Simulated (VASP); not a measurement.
# CaI2 in VASP: further runs

Runs on CaI2. Level: PBEsol+D3(BJ). Tasks: single point, relaxation of cell and atoms.

All numbers are computed with VASP 6.6.1; they aren't measurements. Logs are shortened: lines on timing, memory, paths and dates and some standing lists are left out, and cuts for length are marked.

## Step 1: The cell of the first run

The cell holds a slab with vacuum, 3 atoms: a = 4.348 Å, b = 4.348 Å, c = 34.200 Å, α = 90.00°, β = 90.00°, γ = 120.00°.

## Step 2: Single point, PBEsol+D3(BJ)

The input, INCAR:

```
PREC = Accurate ; ENCUT = 520
EDIFF = 1E-6 ; ISMEAR = -1
SIGMA = 0.02 ; LREAL = False
LASPH = True ; NELM = 100
ALGO = Normal ; ISIF = 2
LWAVE = False ; LCHARG = True
LDIPOL = True ; IDIPOL = 3
DIPOL = 0.5 0.5 0.500 ; GGA = PS
IVDW = 12 ; LELF = True
LVHAR = True ; LVACPOTAV = True
NBANDS = 19
```

The input, KPOINTS:

```
regular mesh
0
Gamma
  6 6 1
```

The input, POSCAR:

```
CaI2
1.0
    4.3481423984      0.0000000000      0.0000000000
   -2.1740711992      3.7656017763      0.0000000000
    0.0000000000      0.0000000000     34.2000000000
Ca I
1 2
Direct
    0.0000000000      0.0000000000      0.5000000000
    0.3333333333      0.6666666667      0.5523352484
    0.6666666667      0.3333333333      0.4476647516
```

Potentials or basis: VASP PAW PBE potentials, release 64 (Ca_sv, I).

On the command line:

```bash
> cat potpaw_PBE.64/Ca_sv/POTCAR potpaw_PBE.64/I/POTCAR > POTCAR
> mpirun -np 1 vasp_std > vasp.out
```

OUTCAR:

```text
PREC = Accurate
   ENCUT = 520
   EDIFF = 1E-6
   ISMEAR = -1
   LREAL = False
   LASPH = True
   NELM = 100
   ISIF = 2
   GGA = PS
   IVDW = 12
 IVDW          = 12

 ion  position               nearest neighbor table
   1  0.000  0.000  0.500-   2 3.08   3 3.08   3 3.08   2 3.08   3 3.08   2 3.08
   2  0.333  0.667  0.552-   1 3.08   1 3.08   1 3.08
   3  0.667  0.333  0.448-   1 3.08   1 3.08   1 3.08

  LATTYP: Found a hexagonal cell.
 ALAT       =     4.3481423984
 C/A-ratio  =     7.8654277773

  Lattice vectors:

 A1 = (   4.3481423984,   0.0000000000,   0.0000000000)
 A2 = (  -2.1740711992,   3.7656017763,   0.0000000000)
 A3 = (   0.0000000000,   0.0000000000,  34.2000000000)

Analysis of symmetry for initial positions (statically):
=====================================================================
 Subroutine PRICEL returns:
 Original cell was already a primitive cell.

 Routine SETGRP: Setting up the symmetry group for a
 hexagonal supercell.

 Subroutine GETGRP returns: Found 12 space group operations
 (whereof 12 operations were pure point group operations)
 out of a pool of 24 trial point group operations.

The static configuration has the point symmetry D_3d.

Analysis of symmetry for dynamics (positions and initial velocities):
=====================================================================
 Subroutine PRICEL returns:
 Original cell was already a primitive cell.

 Routine SETGRP: Setting up the symmetry group for a
 hexagonal supercell.

 Subroutine GETGRP returns: Found 12 space group operations
 (whereof 12 operations were pure point group operations)
 out of a pool of 24 trial point group operations.

The dynamic configuration has the point symmetry D_3d.

 Subroutine INISYM returns: Found 12 space group operations
 (whereof 12 operations are pure point group operations),
 and found     1 'primitive' translations

----------------------------------------------------------------------------------------

                                     Primitive cell

  volume of cell :     559.9693

  direct lattice vectors                    reciprocal lattice vectors
     4.348142398  0.000000000  0.000000000     0.229983268  0.132780902  0.000000000
    -2.174071199  3.765601776  0.000000000     0.000000000  0.265561804  0.000000000
     0.000000000  0.000000000 34.200000000     0.000000000  0.000000000  0.029239766

  length of vectors
     4.348142398  4.348142398 34.200000000     0.265561804  0.265561804  0.029239766

  position of ions in fractional coordinates (direct lattice)
     0.000000000  0.000000000  0.500000000
     0.333333333  0.666666667  0.552335248
     0.666666667  0.333333333  0.447664752

  ion indices of the primitive-cell ions
   primitive index   ion index
                 1           1
                 2           2
                 3           3

----------------------------------------------------------------------------------------

 KPOINTS: regular mesh

Automatic generation of k-mesh.
 Grid dimensions read from file:
 generate k-points for:    6    6    1

 Generating k-lattice:

  Cartesian coordinates                     Fractional coordinates (reciprocal lattice)
     0.038330545  0.022130150  0.000000000     0.166666667  0.000000000  0.000000000
     0.000000000  0.044260301  0.000000000     0.000000000  0.166666667  0.000000000
     0.000000000  0.000000000  0.029239766     0.000000000  0.000000000  1.000000000

  Length of vectors
     0.044260301  0.044260301  0.029239766

  Shift w.r.t. Gamma in fractional coordinates (k-lattice)
     0.000000000  0.000000000  0.000000000

 Subroutine IBZKPT returns following result:
 ===========================================

 Found      7 irreducible k-points:

 Following reciprocal coordinates:
            Coordinates               Weight
  0.000000  0.000000  0.000000      1.000000
  0.166667  0.000000  0.000000      6.000000
  0.333333  0.000000  0.000000      6.000000
  0.500000 -0.000000  0.000000      3.000000
  0.166667  0.166667  0.000000      6.000000
  0.333333  0.166667  0.000000     12.000000
  0.333333  0.333333  0.000000      2.000000
   k-points           NKPTS =      7   k-points in BZ     NKDIM =      7   number of bands    NBANDS=     19
   number of dos      NEDOS =    301   number of ions     NIONS =      3
   total plane-waves  NPLWV = 262144
   dimension x,y,z NGX =    32 NGY =   32 NGZ =  256
   dimension x,y,z NGXF=    64 NGYF=   64 NGZF=  512
   ions per type =               1   2
   NGX,Y,Z   is equivalent  to a cutoff of  12.23, 12.23, 12.44 a.u.
   NGXF,Y,Z  is equivalent  to a cutoff of  24.47, 24.47, 24.89 a.u.
 SYSTEM =  unknown system
   PREC   = accura    normal or accurate (medium, high low for compatibility)
   ISTART =      0    job   : 0-new  1-cont  2-samecut
   ICHARG =      2    charge: 1-file 2-atom 10-const
   ISPIN  =      1    spin polarized calculation?
   LNONCOLLINEAR =      F non collinear calculations
   LSORBIT =      F    spin-orbit coupling
   LASPH  =      T    aspherical Exc in radial PAW
   ENCUT  =  520.0 eV  38.22 Ry    6.18 a.u.   8.08  8.08 63.59*2*pi/ulx,y,z
   NELM   =    100;   NELMIN=  2; NELMDL= -5     # of ELM steps
   EDIFF  = 0.1E-05   stopping-criterion for ELM
   LREAL  =      F    real-space projection
   EDIFFG = 0.1E-04   stopping-criterion for IOM
   NSW    =      0    number of steps for IOM
   IBRION =     -1    ionic relax: 0-MD 1-quasi-New 2-CG
   NFREE  =      0    steps in history (QN), initial steepest desc. (CG)
   ISIF   =      2    stress and relaxation
   ISYM   =      2    0-nonsym 1-usesym 2-fastsym
   POTIM  = 0.5000    time-step for ionic-motion
   TEBEG  =    0.0;   TEEND  =   0.0 temperature during run
   PSTRESS=    0.0 pullay stress
   NELECT =      24.0000    total number of electrons
   NUPDOWN=      -1.0000    fix difference up-down
   EMIN   =  10.00;   EMAX   =-10.00  energy-range for DOS
   EFERMI =   0.00;   METHOD = LEGACY
   ISMEAR =    -1;   SIGMA  =   0.02  broadening in eV -4-tet -1-fermi 0-gaus
   EFERMI_NEDOS =   21; number of points for ismear=-14 and -15
   IALGO  =     38    algorithm
   IMIX   =      4    mixing-type and parameters
     AMIX     =   0.40;   BMIX     =  1.00
     AMIX_MAG =   1.60;   BMIX_MAG =  1.00
  volume/ion in A,a.u.               =     186.66      1259.62
  Fermi-wavevector in a.u.,A,eV,Ry     =   0.572915  1.082653  4.465868  0.328232
  Thomas-Fermi vector in A             =   1.613984
   LORBIT       =      0    0 simple, 1 ext, 2 COOP (PROOUT), +10 PAW based schemes
   GGA     = PS    functional components
   LHFCALC =     F    Hartree Fock is set to
   AEXX    =    0.0000 exact exchange contribution
   IVDW    =    12    specifies the selected vdW correction
   LEPSILON=     F    determine dielectric tensor
   LRPA    =     F    only Hartree local field effects (RPA)
 non-spin polarized calculation
  energy-cutoff  :      520.00
  volume of cell :      559.97
 maximum number of plane-waves:     15126
   NGX = 17   NGY = 17   NGZ =127

 dipolmoment           0.000000      0.000000     -0.000000 electrons x Angstroem

 number of electron      24.0000000 magnetization

 dipolmoment           0.000000      0.000000      0.000000 electrons x Angstroem

 Free energy of the ion-electron system (eV)
  ---------------------------------------------------
  ext. energy  EPLUGINS =         0.00000000
  ---------------------------------------------------
  free energy    TOTEN  =       -10.47145717 eV

  energy without entropy =      -10.47145717  energy(sigma->0) =      -10.47145717

 E-fermi :  -4.3610     XC(G=0):  -1.9447

 val. band max:       -4.8704137560   @ k =   0.0000   0.0000   0.0000
 cond. band min:      -1.2888695476   @ k =   0.5000  -0.0000   0.0000
 fundamental gap:      3.5815442084
 Fermi energy:        -4.3610306858

 k-point     1 :       0.0000    0.0000    0.0000
  band No.  band energies     occupation
      1     -44.1789      2.00000
      2     -25.3058      2.00000
      3     -25.2713      2.00000
      4     -25.2713      2.00000
      5     -16.2705      2.00000
      6     -15.9180      2.00000
[... 11 lines left out ...]
     18       0.9310      0.00000
     19       0.9310      0.00000

 k-point     2 :       0.1667    0.0000    0.0000
  band No.  band energies     occupation
      1     -44.1782      2.00000
      2     -25.3012      2.00000
      3     -25.2863      2.00000
      4     -25.2742      2.00000
      5     -16.1697      2.00000
      6     -15.8892      2.00000
[... 11 lines left out ...]
     18       0.9585      0.00000
     19       1.7215      0.00000

 k-point     3 :       0.3333    0.0000    0.0000
  band No.  band energies     occupation
      1     -44.1767      2.00000
      2     -25.3169      2.00000
      3     -25.2913      2.00000
      4     -25.2802      2.00000
      5     -15.9559      2.00000
      6     -15.8302      2.00000
[... 11 lines left out ...]
     18       1.2917      0.00000
     19       1.6917      0.00000

 k-point     4 :       0.5000   -0.0000    0.0000
  band No.  band energies     occupation
      1     -44.1760      2.00000
      2     -25.3316      2.00000
      3     -25.2867      2.00000
      4     -25.2831      2.00000
      5     -15.8416      2.00000
      6     -15.8001      2.00000
[... 11 lines left out ...]
     18       1.3260      0.00000
     19       1.7003      0.00000

 k-point     5 :       0.1667    0.1667    0.0000
  band No.  band energies     occupation
      1     -44.1771      2.00000
      2     -25.3059      2.00000
      3     -25.2946      2.00000
      4     -25.2813      2.00000
      5     -16.0113      2.00000
      6     -15.8452      2.00000
[... 11 lines left out ...]
     18       1.7297      0.00000
     19       2.2590      0.00000

 k-point     6 :       0.3333    0.1667    0.0000
  band No.  band energies     occupation
      1     -44.1760      2.00000
      2     -25.3233      2.00000
      3     -25.2917      2.00000
      4     -25.2865      2.00000
      5     -15.8428      2.00000
      6     -15.8001      2.00000
[... 11 lines left out ...]
     18       1.6135      0.00000
     19       1.8760      0.00000

 k-point     7 :       0.3333    0.3333    0.0000
  band No.  band energies     occupation
      1     -44.1757      2.00000
      2     -25.3116      2.00000
      3     -25.3116      2.00000
      4     -25.2849      2.00000
      5     -15.7850      2.00000
      6     -15.7850      2.00000
[... 11 lines left out ...]
     18       2.0913      0.00000
     19       2.7450      0.00000

------------------------ aborting loop because EDIFF is reached ----------------------------------------

 vacuum level on the upper side and lower side of the slab       (xc-potential included)        -0.114        -0.114

 Edisp (eV)   -0.59318

 E8    (eV) :    -0.4213

  FORCE on cell =-STRESS in cart. coord.  units (eV):
  Direction    XX          YY          ZZ          XY          YZ          ZX
  --------------------------------------------------------------------------------------
  -------------------------------------------------------------------------------------
  Total       0.06467     0.06467     0.05492    -0.00000    -0.00000    -0.00000
  in kB       0.18504     0.18504     0.15715    -0.00000    -0.00000    -0.00000
  external pressure =        0.18 kB  Pullay stress =        0.00 kB

 VOLUME and BASIS-vectors are now :
 -----------------------------------------------------------------------------
  energy-cutoff  :      520.00
  volume of cell :      559.97
      direct lattice vectors                 reciprocal lattice vectors
     4.348142398  0.000000000  0.000000000     0.229983268  0.132780902  0.000000000
    -2.174071199  3.765601776  0.000000000     0.000000000  0.265561804  0.000000000
     0.000000000  0.000000000 34.200000000     0.000000000  0.000000000  0.029239766

 POSITION                                       TOTAL-FORCE (eV/Angst)
 -----------------------------------------------------------------------------------
      0.00000      0.00000     17.10000         0.000000      0.000000      0.000000
     -0.00000      2.51040     18.88987        -0.000000      0.000000      0.018842
      2.17407      1.25520     15.31013         0.000000     -0.000000     -0.018842
 -----------------------------------------------------------------------------------
    total drift:                                0.000000      0.000000      0.000000

  FREE ENERGIE OF THE ION-ELECTRON SYSTEM (eV)
  ---------------------------------------------------
  free  energy   TOTEN  =       -11.0646404787 eV

  energy  without entropy=      -11.0646404787  energy(sigma->0) =      -11.06464048

 vacuum level on the upper side and lower side of the slab         1.687         1.687
```

Run time: 90 s. Hardware: 1 thread of AMD EPYC 9R14 (Zen 4), shared host; peak memory 0.57 GiB.

Results:

| Item | Value |
| --- | --- |
| Free energy | -11.0646 eV |
| Largest force | 0.019 eV/Å |
| Band gap on the k mesh | 3.58 eV, indirect (least direct gap 4.30 eV) |
| Dispersion energy per atom | -0.198 eV |
| Ionisation potential of the upper face | 6.56 eV |

Forces in eV/Å, atoms in the order of the input:
```
Ca   0.000  0.000  0.000
I    0.000  0.000  0.019
I    0.000  0.000 -0.019
```

Caveat: the PAW data sets were made with another functional, which shifts forces and pressure a little; spin-orbit coupling is left out, which moves the levels of the heavy elements.

## Step 3: Relaxation of cell and atoms, PBEsol+D3(BJ)

This run uses another cell than the first one, of 203.49 Å³/atom, 1.090 times its volume.

The input, INCAR:

```
  PREC = Accurate
  ENCUT = 600
  EDIFF = 1E-6
  ISMEAR = -1
  SIGMA = 0.02
  LREAL = F
  LASPH = T
  NELM = 60
  ALGO = Normal
  ISIF = 3
  LWAVE = F
  LCHARG = F
  LDIPOL = T
  IDIPOL = 3
  DIPOL = 0.5 0.5 0.500
  GGA = PS
  IVDW = 12
  IBRION = 2
  NSW = 100
  EDIFFG = -0.01
```

KPOINTS is that of step 2.

The input, POSCAR:

```
CaI2
1.0
    4.5400000000      0.0000000000      0.0000000000
   -2.2700000000      3.9317553332      0.0000000000
    0.0000000000      0.0000000000     34.2000000000
Ca I
1 2
Direct
    0.0000000000      0.0000000000      0.5000000000
    0.3333333333      0.6666666667      0.5511695907
    0.6666666667      0.3333333333      0.4488304093
```

Potentials or basis: VASP PAW PBE potentials, release 64 (Ca_sv, I).

On the command line:

```bash
> cat potpaw_PBE.64/Ca_sv/POTCAR potpaw_PBE.64/I/POTCAR > POTCAR
> mpirun -np 1 vasp_std > vasp.out
```

OUTCAR:

```text
PREC = Accurate
   ENCUT = 600
   EDIFF = 1E-6
   ISMEAR = -1
   LREAL = F
   LASPH = T
   NELM = 60
   ISIF = 3
   GGA = PS
   IVDW = 12
   IBRION = 2
   NSW = 100
   EDIFFG = -0.01
 IVDW          = 12

 ion  position               nearest neighbor table
   1  0.000  0.000  0.500-   2 3.15   3 3.15   3 3.15   2 3.15   3 3.15   2 3.15
   2  0.333  0.667  0.551-   1 3.15   1 3.15   1 3.15
   3  0.667  0.333  0.449-   1 3.15   1 3.15   1 3.15

  LATTYP: Found a hexagonal cell.
 ALAT       =     4.5400000000
 C/A-ratio  =     7.5330396476

  Lattice vectors:

 A1 = (   4.5400000000,   0.0000000000,   0.0000000000)
 A2 = (  -2.2700000000,   3.9317553332,   0.0000000000)
 A3 = (   0.0000000000,   0.0000000000,  34.2000000000)

Analysis of symmetry for initial positions (statically):
[... 341 lines left out ...]
 val. band max:       -4.9182957301   @ k =   0.0000   0.0000   0.0000
 cond. band min:      -1.3113603635   @ k =   0.5000   0.0000   0.0000
 fundamental gap:      3.6069353666
 Fermi energy:        -4.3826527084

 k-point     1 :       0.0000    0.0000    0.0000
  band No.  band energies     occupation
      1     -44.2288      2.00000
      2     -25.3545      2.00000
      3     -25.3202      2.00000
      4     -25.3202      2.00000
      5     -16.2950      2.00000
      6     -15.9433      2.00000
[... 112 lines left out ...]
      5     -15.8176      2.00000
      6     -15.8176      2.00000
[... 8 lines left out ...]
     15       0.1205      0.00000
     16       1.1594      0.00000

------------------------ aborting loop because EDIFF is reached ----------------------------------------

 vacuum level on the upper side and lower side of the slab       (xc-potential included)        -0.068        -0.068

 Edisp (eV)   -0.58994

 E8    (eV) :    -0.4191

  FORCE on cell =-STRESS in cart. coord.  units (eV):
  Direction    XX          YY          ZZ          XY          YZ          ZX
  --------------------------------------------------------------------------------------
  -------------------------------------------------------------------------------------
  Total      -0.02432    -0.02432     0.02818    -0.00000     0.00000     0.00000
  in kB      -0.06826    -0.06826     0.07911    -0.00000     0.00000     0.00000
  external pressure =       -0.02 kB  Pullay stress =        0.00 kB
[... 18 lines left out ...]
  FREE ENERGIE OF THE ION-ELECTRON SYSTEM (eV)
  ---------------------------------------------------
  free  energy   TOTEN  =       -11.0655067798 eV

  energy  without entropy=      -11.0655067798  energy(sigma->0) =      -11.06550678

 reached required accuracy - stopping structural energy minimisation

 vacuum level on the upper side and lower side of the slab         1.633         1.633
```

OSZICAR:

```text
N       E                     dE             d eps       ncg     rms          rms(c)
DAV:   1     0.150385361118E+03    0.15039E+03   -0.92421E+03   296   0.110E+03
DAV:   2     0.871191203801E+01   -0.14167E+03   -0.13802E+03   304   0.197E+02
DAV:   3    -0.959290559082E+01   -0.18305E+02   -0.18287E+02   320   0.659E+01
[... 79 lines left out ...]
DAV:  14    -0.104755517919E+02   -0.46847E-05   -0.46744E-08   264   0.189E-03    0.509E-04
DAV:  15    -0.104755592459E+02   -0.74541E-05   -0.12983E-07   224   0.139E-03    0.737E-04
DAV:  16    -0.104755612240E+02   -0.19780E-05   -0.18355E-08   216   0.618E-04    0.520E-04
DAV:  17    -0.104755624500E+02   -0.12261E-05   -0.12975E-08   200   0.497E-04    0.916E-05
DAV:  18    -0.104755628738E+02   -0.42373E-06    0.23452E-09   184   0.291E-04
   5 F= -.11065507E+02 E0= -.11065507E+02  d E =-.111783E-01
```

It took 7.7 min on 1 thread of AMD EPYC 9R14 (Zen 4), shared host; peak memory 0.83 GiB.

What came out:

```yaml
Free_energy: -11.0655 eV
Relaxed_cell: a = 4.361 Å, b = 4.361 Å, c = 34.650 Å, α = 90.00°, β = 90.00°, γ = 120.00°
Space_group_after_relaxing_to_0.05_Å: P-3m1 (No. 164)
Energy_gained_by_relaxing: 16.8 meV/atom
Ionic_steps: 5
Largest_force_after_relaxing: 0.010 eV/Å
Band_gap_on_the_k_mesh: 3.61 eV, indirect (least direct gap 4.32 eV)
Dispersion_energy_per_atom: -0.197 eV
```

Forces on the atoms (eV/Å):
```
Ca   0.000  0.000  0.000
I    0.000  0.000  0.010
I    0.000  0.000 -0.010
```

The path:
| step | energy change (eV) | largest force (eV/Å) | pressure (GPa) | volume (Å³) |
| --- | --- | --- | --- | --- |
| 1 | 0.0000 | 0.1651 | -0.29 | 610.48 |
| 2 | -0.0385 | 0.0882 | -0.03 | 578.86 |
| 3 | -0.0391 | 0.1252 | 0.01 | 574.79 |
| 4 | -0.0438 | 0.0960 | 0.01 | 573.81 |
| 5 | -0.0503 | 0.0098 | 0.00 | 570.82 |

Final structure:
```
Ca I
1.0
     4.36147    0.00000    0.00000
    -2.18074    3.77715    0.00000
     0.00000    0.00000   34.65003
Ca I
1 2
Direct
  0.00000 0.00000 0.50000
  0.33333 0.66667 0.55153
  0.66667 0.33333 0.44847
```

Caveat: the PAW data sets were made with another functional, which shifts forces and pressure a little; spin-orbit coupling is left out, which moves the levels of the heavy elements.

In VASP's log, the TOTEN of an electronic step leaves out the dispersion correction, which the final TOTEN includes.

A second look at the settings:

A setting needs another look in one of the VASP runs behind these results (CaI2, PBEsol+D3(BJ), 6×6×1 mesh). ISIF = 3 relaxes the whole cell, including the vector across the vacuum. That length has no physical value to relax to, so the relaxed volume means nothing, and if the vacuum shrinks the periodic images begin to interact. Only the in-plane vectors should relax.

The run was repeated with this line in the INCAR, all else as before:

```
LATTICE_CONSTRAINTS = .TRUE. .TRUE. .FALSE.
```

|  | first run | second run |
| --- | --- | --- |
| length of the vector across the vacuum (Å) | 34.650 | 34.200 |
| relaxed length of the first cell vector (Å) | 4.361 | 4.350 |
| relaxed length of the second cell vector (Å) | 4.361 | 4.350 |
| gap on the k mesh (eV) | 3.61 | 3.58 |

The first run's third vector and volume are artefacts of the relaxation. The in-plane vectors differ by up to 0.011 Å between the runs.

Both runs used VASP 6.6.1, the later one in a build with local bug fixes that don't change this comparison. The second took 8.6 min on one core of an Intel Xeon 6975P-C, on a shared host.
